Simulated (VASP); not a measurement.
# RuPtSe3 (Pm-3m) in VASP: notebook

Runs on RuPtSe3. Level: PBE. Tasks: single point, relaxation of cell and atoms.

All numbers are computed with VASP 6.6.1; they aren't measurements. Logs are shortened: lines on timing, memory, paths and dates and some standing lists are left out, and cuts for length are marked.

## Step 1: The cell of the first run

It takes space group Pm-3m (No. 221, cubic). Conventional cell: a = 4.798 Å, b = 4.798 Å, c = 4.798 Å, α = 90.00°, β = 90.00°, γ = 90.00°. Within 3.2 Å of Ru (site symmetry m-3m) lie 6 Se at 2.40 Å. Within 4.5 Å of Pt (site symmetry m-3m) lie 12 Se at 3.39 Å and 8 Ru at 4.16 Å. Within 3.2 Å of Se (site symmetry 4/mmm) lie 2 Ru at 2.40 Å.

## Step 2: Single point, PBE

INCAR

```
  ALGO = Normal
  EDIFF = 1E-6
  ENCUT = 520
  GGA = PE
  ISIF = 2
  ISMEAR = 0
  LASPH = True
  LCHARG = False
  LREAL = False
  LWAVE = False
  NBANDS = 29
  NELM = 100
  PREC = Accurate
  SIGMA = 0.1
```

KPOINTS

```
k-points
0
Gamma
  4 4 4
```

POSCAR

```
RuPtSe3
1.0
    4.7984084862      0.0000000000      0.0000000000
    0.0000000000      4.7984084862      0.0000000000
    0.0000000000      0.0000000000      4.7984084862
Ru Pt Se
1 1 3
Direct
    0.5000000000      0.5000000000      0.5000000000
    0.0000000000      0.0000000000      0.0000000000
    0.0000000000      0.5000000000      0.5000000000
    0.5000000000      0.0000000000      0.5000000000
    0.5000000000      0.5000000000      0.0000000000
```

Potentials or basis: VASP PAW PBE potentials, release 64 (Ru_pv, Pt, Se).

On the command line:

```bash
$ cat potpaw_PBE.64/Ru_pv/POTCAR potpaw_PBE.64/Pt/POTCAR potpaw_PBE.64/Se/POTCAR > POTCAR
$ mpirun -np 1 vasp_std > vasp.out
```

OUTCAR:

```text
EDIFF = 1E-6
   ENCUT = 520
   GGA = PE
   ISIF = 2
   ISMEAR = 0
   LASPH = True
   LREAL = False
   NELM = 100
   PREC = Accurate

 ion  position               nearest neighbor table
   1  0.500  0.500  0.500-   3 2.40   4 2.40   5 2.40   5 2.40   4 2.40   3 2.40
   2  0.000  0.000  0.000-
   3  0.000  0.500  0.500-   1 2.40   1 2.40
   4  0.500  0.000  0.500-   1 2.40   1 2.40
   5  0.500  0.500  0.000-   1 2.40   1 2.40

  LATTYP: Found a simple cubic cell.
 ALAT       =     4.7984084862

  Lattice vectors:

 A1 = (   4.7984084862,   0.0000000000,   0.0000000000)
 A2 = (   0.0000000000,   4.7984084862,   0.0000000000)
 A3 = (   0.0000000000,   0.0000000000,   4.7984084862)

Analysis of symmetry for initial positions (statically):
=====================================================================
 Subroutine PRICEL returns:
 Original cell was already a primitive cell.

 Routine SETGRP: Setting up the symmetry group for a
 simple cubic supercell.

 Subroutine GETGRP returns: Found 48 space group operations
 (whereof 48 operations were pure point group operations)
 out of a pool of 48 trial point group operations.

The static configuration has the point symmetry O_h .

Analysis of symmetry for dynamics (positions and initial velocities):
=====================================================================
 Subroutine PRICEL returns:
 Original cell was already a primitive cell.

 Routine SETGRP: Setting up the symmetry group for a
 simple cubic supercell.

 Subroutine GETGRP returns: Found 48 space group operations
 (whereof 48 operations were pure point group operations)
 out of a pool of 48 trial point group operations.

The dynamic configuration has the point symmetry O_h .

 Subroutine INISYM returns: Found 48 space group operations
 (whereof 48 operations are pure point group operations),
 and found     1 'primitive' translations

----------------------------------------------------------------------------------------

                                     Primitive cell

  volume of cell :     110.4820

[... 73 lines left out ...]
   ISPIN  =      1    spin polarized calculation?
   LNONCOLLINEAR =      F non collinear calculations
   LSORBIT =      F    spin-orbit coupling
   LASPH  =      T    aspherical Exc in radial PAW
   ENCUT  =  520.0 eV  38.22 Ry    6.18 a.u.   8.92  8.92  8.92*2*pi/ulx,y,z
   NELM   =    100;   NELMIN=  2; NELMDL= -5     # of ELM steps
   EDIFF  = 0.1E-05   stopping-criterion for ELM
   LREAL  =      F    real-space projection
   EDIFFG = 0.1E-04   stopping-criterion for IOM
   NSW    =      0    number of steps for IOM
   IBRION =     -1    ionic relax: 0-MD 1-quasi-New 2-CG
   NFREE  =      0    steps in history (QN), initial steepest desc. (CG)
   ISIF   =      2    stress and relaxation
   ISYM   =      2    0-nonsym 1-usesym 2-fastsym
   POTIM  = 0.5000    time-step for ionic-motion
   TEBEG  =    0.0;   TEEND  =   0.0 temperature during run
   PSTRESS=    0.0 pullay stress
   NELECT =      42.0000    total number of electrons
   NUPDOWN=      -1.0000    fix difference up-down
   EMIN   =  10.00;   EMAX   =-10.00  energy-range for DOS
   EFERMI =   0.00;   METHOD = LEGACY
   ISMEAR =     0;   SIGMA  =   0.10  broadening in eV -4-tet -1-fermi 0-gaus
   EFERMI_NEDOS =   21; number of points for ismear=-14 and -15
   IALGO  =     38    algorithm
   IMIX   =      4    mixing-type and parameters
     AMIX     =   0.40;   BMIX     =  1.00
     AMIX_MAG =   1.60;   BMIX_MAG =  1.00
  volume/ion in A,a.u.               =      22.10       149.11
  Fermi-wavevector in a.u.,A,eV,Ry     =   1.185935  2.241091 19.135787  1.406441
  Thomas-Fermi vector in A             =   2.322118
   LORBIT       =      0    0 simple, 1 ext, 2 COOP (PROOUT), +10 PAW based schemes
   GGA     = PE    functional components
   LHFCALC =     F    Hartree Fock is set to
   AEXX    =    0.0000 exact exchange contribution
   IVDW    =     0    specifies the selected vdW correction
   LEPSILON=     F    determine dielectric tensor
   LRPA    =     F    only Hartree local field effects (RPA)
 non-spin polarized calculation
 Gauss-broadening in eV      SIGMA  =   0.10
  energy-cutoff  :      520.00
  volume of cell :      110.48
 maximum number of plane-waves:      3016
 NGX is ok and might be reduce to    36
   NGX = 17   NGY = 17   NGZ = 17

 number of electron      41.9999998 magnetization

 Free energy of the ion-electron system (eV)
  ---------------------------------------------------
  ext. energy  EPLUGINS =         0.00000000
  ---------------------------------------------------
  free energy    TOTEN  =       -21.46401617 eV

  energy without entropy =      -21.41960607  energy(sigma->0) =      -21.44181112

 E-fermi :   4.9743     XC(G=0): -10.4004

 val. band max:        4.9625799440   @ k =   0.2500   0.2500   0.0000
 cond. band min:       5.0667559763   @ k =   0.2500   0.2500   0.0000
 fundamental gap:      0.1041760323
 Fermi energy:         4.9742592585

 k-point     1 :       0.0000    0.0000    0.0000
  band No.  band energies     occupation
      1     -38.0160      2.00000
      2     -38.0160      2.00000
      3     -38.0160      2.00000
      4      -9.5738      2.00000
      5      -7.9057      2.00000
      6      -7.9057      2.00000
[... 309 lines left out ...]
     28      11.8133      0.00000
     29      11.8133      0.00000

------------------------ aborting loop because EDIFF is reached ----------------------------------------

  FORCE on cell =-STRESS in cart. coord.  units (eV):
  Direction    XX          YY          ZZ          XY          YZ          ZX
  --------------------------------------------------------------------------------------
  -------------------------------------------------------------------------------------
  Total       -0.1955893     -0.1955893     -0.1955893      0.0000000     -0.0000000     -0.0000000
  in kB       -2.8363773     -2.8363773     -2.8363773      0.0000000     -0.0000000     -0.0000000
  external PRESSURE =      -2.8363773 kB  Pullay stress =       0.0000000 kB

 VOLUME and BASIS-vectors are now :
 -----------------------------------------------------------------------------
  energy-cutoff  :      520.00
  volume of cell :      110.48
      direct lattice vectors                 reciprocal lattice vectors
     4.798408486  0.000000000  0.000000000     0.208402432  0.000000000  0.000000000
     0.000000000  4.798408486  0.000000000     0.000000000  0.208402432  0.000000000
     0.000000000  0.000000000  4.798408486     0.000000000  0.000000000  0.208402432

 POSITION                                       TOTAL-FORCE (eV/Angst)
 -----------------------------------------------------------------------------------
      2.39920      2.39920      2.39920         0.000000      0.000000      0.000000
      0.00000      0.00000      0.00000         0.000000      0.000000      0.000000
      0.00000      2.39920      2.39920         0.000000      0.000000      0.000000
      2.39920      0.00000      2.39920         0.000000      0.000000      0.000000
      2.39920      2.39920      0.00000         0.000000      0.000000      0.000000
 -----------------------------------------------------------------------------------
    total drift:                                0.000000      0.000000      0.000000

  FREE ENERGIE OF THE ION-ELECTRON SYSTEM (eV)
  ---------------------------------------------------
  free  energy   TOTEN  =       -21.4640161737 eV

  energy  without entropy=      -21.4196060727  energy(sigma->0) =      -21.44181112
```

Run time: 21 s. Hardware: 1 thread of AMD EPYC 9R14 (Zen 4), shared host; peak memory 0.19 GiB.

What came out:

```yaml
Free_energy: -21.4640 eV
Pressure: -0.3 GPa
Band_gap_on_the_k_mesh: zero (band 21 reaches 5.51 eV, above the bottom of band 22 at 4.31 eV)
```

Caveat: spin-orbit coupling is left out, which moves the levels of the heavy elements.

## Step 3: Relaxation of cell and atoms, PBE

This run uses another cell than the first one, of 20.20 Å³/atom, 0.914 times its volume.

INCAR

```
SYSTEM = RuPtSe3
PREC = Accurate
ENCUT = 600
EDIFF = 1E-6
ISMEAR = 0
SIGMA = 0.1
LREAL = .FALSE.
LASPH = .TRUE.
NELM = 80
ALGO = Normal
ISIF = 3
LWAVE = .FALSE.
LCHARG = .FALSE.
GGA = PE
IBRION = 2
NSW = 90
EDIFFG = -0.04
```

KPOINTS

```
Automatic mesh
0
G
  4 4 4
  0 0 0
```

POSCAR, as its differences from that of step 2:

```diff
@@ -2,5 +2,5 @@
 1.0
-    4.7984084862      0.0000000000      0.0000000000
-    0.0000000000      4.7984084862      0.0000000000
-    0.0000000000      0.0000000000      4.7984084862
+    4.6570489081      0.0000000000      0.0000000000
+    0.0000000000      4.6570489081      0.0000000000
+    0.0000000000      0.0000000000      4.6570489081
 Ru Pt Se
```

Potentials or basis: VASP PAW PBE potentials, release 64 (Ru_pv, Pt, Se).

On the command line:

```bash
$ cat potpaw_PBE.64/Ru_pv/POTCAR potpaw_PBE.64/Pt/POTCAR potpaw_PBE.64/Se/POTCAR > POTCAR
$ mpirun -np 1 vasp_std > vasp.out
```

Wall time 69 s (1 thread of AMD EPYC 9R14 (Zen 4), shared host); peak memory 0.23 GiB.

Results (log left out):

- Free energy: -21.4471 eV
- Relaxed volume: 22.03 Å³/atom
- Relaxed cell: a = 4.794 Å, b = 4.794 Å, c = 4.794 Å, α = 90.00°, β = 90.00°, γ = 90.00°
- Space group after relaxing (to 0.05 Å): Pm-3m (No. 221)
- Energy gained by relaxing: 46.2 meV/atom
- Ionic steps: 3
- Pressure after relaxing: -0.1 GPa

Step by step:
```
step  energy change (eV)  largest force (eV/Å)  pressure (GPa)  volume (Å³)
   1              0.0000                0.0000            8.86       101.00
   2             -0.0974                0.0000           -4.92       118.23
   3             -0.2310                0.0000           -0.08       110.17
```

Final structure:
```yaml
crystal:
  lattice:
    - [4.79396, 0.00000, 0.00000]
    - [0.00000, 4.79396, 0.00000]
    - [0.00000, 0.00000, 4.79396]
  atoms:
    - { symbol: Ru, position: [0.50000, 0.50000, 0.50000] }
    - { symbol: Pt, position: [0.00000, 0.00000, 0.00000] }
    - { symbol: Se, position: [0.00000, 0.50000, 0.50000] }
    - { symbol: Se, position: [0.50000, 0.00000, 0.50000] }
    - { symbol: Se, position: [0.50000, 0.50000, 0.00000] }
```

Levels at points of the mesh, in eV from the Fermi level:
```
           k point  band 19  band 20  band 21  band 22  band 23  band 24
(0.00, 0.00, 0.00)    -1.24    -1.24    -0.87    -0.66    -0.66    -0.49
(0.50, 0.00, 0.00)    -0.83    -0.06     0.13     0.13     0.28     0.28
(0.50, 0.50, 0.00)    -1.20    -0.75     0.17     0.71     0.92     0.92
(0.50, 0.50, 0.50)    -0.15    -0.15    -0.15     0.38     0.38     0.38
```

Caveat: the bands computed are all filled at some k points, so no gap is given; spin-orbit coupling is left out, which moves the levels of the heavy elements.

## Step 4: Single point, PBE, collinear spin, ferromagnetic start

This run uses another cell than the first one, of 20.20 Å³/atom, 0.914 times its volume.

INCAR

```
  ALGO = Normal
  EDIFF = 1E-7
  ENCUT = 520
  GGA = PE
  ISIF = 2
  ISMEAR = 0
  ISPIN = 2
  LASPH = True
  LCHARG = True
  LELF = True
  LMAXMIX = 4
  LORBIT = 11
  LREAL = False
  LVHAR = True
  LWAVE = False
  MAGMOM = 1 0 0 0 0
  NBANDS = 33
  NELM = 150
  PREC = Accurate
  SIGMA = 0.1
```

KPOINTS

```
k-points
0
Gamma
  4 4 4
```

POSCAR is that of step 3.

On the command line:

```bash
$ cat potpaw_PBE.64/Ru_pv/POTCAR potpaw_PBE.64/Pt/POTCAR potpaw_PBE.64/Se/POTCAR > POTCAR
$ mpirun -np 1 vasp_std > vasp.out
```

Run time: 59 s. Hardware: 1 thread of AMD EPYC 9R14 (Zen 4), shared host; peak memory 0.24 GiB.

It converged, with:

| Item | Value |
| --- | --- |
| Free energy | -21.2321 eV |
| Pressure | 8.8 GPa |
| Band gap on the k mesh | zero (filled and empty bands overlap) |
| Net moment | 0.00 μB per cell |
| Valence electrons inside the program's atomic spheres | Ru 12.97; Pt 8.73; Se 3.80 |

Levels at points of the mesh, in eV from the Fermi level:
Spin up:
| k point | band 18 | band 19 | band 20 | band 21 | band 22 | band 23 | band 24 | band 25 |
| --- | --- | --- | --- | --- | --- | --- | --- | --- |
| (0.00, 0.00, 0.00) | -1.45 | -1.45 | -1.45 | -1.04 | -0.67 | -0.67 | -0.51 | -0.51 |
| (0.50, 0.00, 0.00) | -1.40 | -0.89 | -0.05 | 0.17 | 0.17 | 0.25 | 0.25 | 1.48 |
| (0.50, 0.50, 0.00) | -1.44 | -1.39 | -0.94 | 0.29 | 0.83 | 1.03 | 1.03 | 2.61 |
| (0.50, 0.50, 0.50) | -1.34 | -0.30 | -0.30 | -0.30 | 0.45 | 0.45 | 0.45 | 6.42 |
Spin down:
```
           k point  band 17  band 18  band 19  band 20  band 21  band 22  band 23  band 24  band 25  band 26
(0.00, 0.00, 0.00)    -1.53    -1.45    -1.45    -1.45    -1.04    -0.67    -0.67    -0.51    -0.51    -0.51
(0.50, 0.00, 0.00)    -1.60    -1.40    -0.89    -0.05     0.17     0.17     0.25     0.25     1.48     2.34
(0.50, 0.50, 0.00)    -1.44    -1.44    -1.39    -0.94     0.29     0.83     1.03     1.03     2.61     4.26
(0.50, 0.50, 0.50)    -1.35    -1.34    -0.30    -0.30    -0.30     0.45     0.45     0.45     6.42     6.42
```

Caveat: spin-orbit coupling is left out, which moves the levels of the heavy elements.

## Step 5: Single point, PBE

This run uses another cell than the first one, of 21.93 Å³/atom, 0.993 times its volume.

INCAR

```
SYSTEM = RuPtSe3
PREC     = Accurate       ! precision mode
ENCUT    = 520            ! plane-wave cutoff, eV
EDIFF    = 1E-6           ! SCF threshold, eV
ISMEAR   = 0              ! smearing method
SIGMA    = 0.1            ! smearing width, eV
LREAL    = .False.        ! projectors in reciprocal space
LASPH    = .True.         ! aspherical terms in the spheres
NELM     = 100            ! most SCF steps
ALGO     = Normal         ! electronic algorithm
ISIF     = 2              ! what is computed and relaxed
LWAVE    = .False.        ! write WAVECAR
LCHARG   = .True.         ! write CHGCAR
GGA      = PE             ! functional
LELF     = .True.         ! ELF
LVHAR    = .True.       
NBANDS   = 29             ! bands
```

KPOINTS

```
Automatic mesh
0
Gamma
  8 8 8
  0 0 0
```

POSCAR, as its differences from that of step 4:

```diff
@@ -2,5 +2,5 @@
 1.0
-    4.6570489081      0.0000000000      0.0000000000
-    0.0000000000      4.6570489081      0.0000000000
-    0.0000000000      0.0000000000      4.6570489081
+    4.7866273019      0.0000000000      0.0000000000
+    0.0000000000      4.7866273019      0.0000000000
+    0.0000000000      0.0000000000      4.7866273019
 Ru Pt Se
```

On the command line:

```bash
$ cat potpaw_PBE.64/Ru_pv/POTCAR potpaw_PBE.64/Pt/POTCAR potpaw_PBE.64/Se/POTCAR > POTCAR
$ mpirun -np 1 vasp_std > vasp.out
```

Run time: 64 s. Hardware: 1 thread of AMD EPYC 9R14 (Zen 4), shared host; peak memory 0.25 GiB.

It converged, with:

```
Free energy            : -21.5284 eV
Pressure               : 0.1 GPa
Band gap on the k mesh : zero (band 21 reaches 5.72 eV, above the bottom of band 22 at 4.38 eV)
```

Levels at points of the mesh, in eV from the Fermi level:
| k point | band 17 | band 18 | band 19 | band 20 | band 21 | band 22 | band 23 | band 24 | band 25 | band 26 |
| --- | --- | --- | --- | --- | --- | --- | --- | --- | --- | --- |
| (0.00, 0.00, 0.00) | -1.35 | -1.22 | -1.22 | -1.22 | -0.86 | -0.67 | -0.67 | -0.51 | -0.51 | -0.51 |
| (0.50, 0.00, 0.00) | -1.34 | -1.18 | -0.85 | -0.04 | 0.14 | 0.14 | 0.27 | 0.27 | 1.35 | 2.15 |
| (0.50, 0.50, 0.00) | -1.21 | -1.21 | -1.18 | -0.75 | 0.16 | 0.71 | 0.92 | 0.92 | 2.39 | 4.49 |
| (0.50, 0.50, 0.50) | -1.14 | -1.02 | -0.16 | -0.16 | -0.16 | 0.38 | 0.38 | 0.38 | 5.75 | 5.75 |

Caveat: spin-orbit coupling is left out, which moves the levels of the heavy elements.

[end of part 1 of 2]

The «fundamental gap» in VASP's log is the distance between the sampled levels on either side of the Fermi energy, which even a metal has on a finite mesh.

Refining the calculation:

There is a warning in the output of one of the VASP runs behind these results (RuPtSe3, PBE, 4×4×4 mesh):

```
Your highest band is occupied at some k-points! Unless you are
performing a calculation for an insulator or semiconductor, without
unoccupied bands, you have included TOO FEW BANDS!! Please increase
the parameter NBANDS in file INCAR to ensure that the highest band
is unoccupied at all k-points. It is always recommended to include
a few unoccupied bands to accelerate the convergence of
molecular-dynamics runs (even for insulators or semiconductors),
since the presence of unoccupied bands improves wavefunction
prediction and helps to suppress 'band-crossings'.
```

With 25 bands the highest one wasn't always empty. A run without an empty band can't tell whether further states should be occupied, and if they should, its results are off.

The run was repeated with this line in the INCAR, and nothing else changed:

```
NBANDS = 35
```

The warning no longer appears.

|  | first run | second run |
| --- | --- | --- |
| energy per atom, σ → 0 (eV) | -4.2850 | -4.2880 |
| relaxed volume per atom (Å³) | 22.03 | 22.03 |
| relaxed length of the first cell vector (Å) | 4.794 | 4.794 |

With the change the energy per atom falls by 0.0030 eV. As far as this setting goes, the second run's values are the better ones. The other settings and the input cell are as before, and weren't tested.

Both runs used VASP 6.6.1, the later one in a build with local bug fixes that don't change this comparison. The second took 126 s on one core of an Intel Xeon Platinum 8375C, on a shared host.
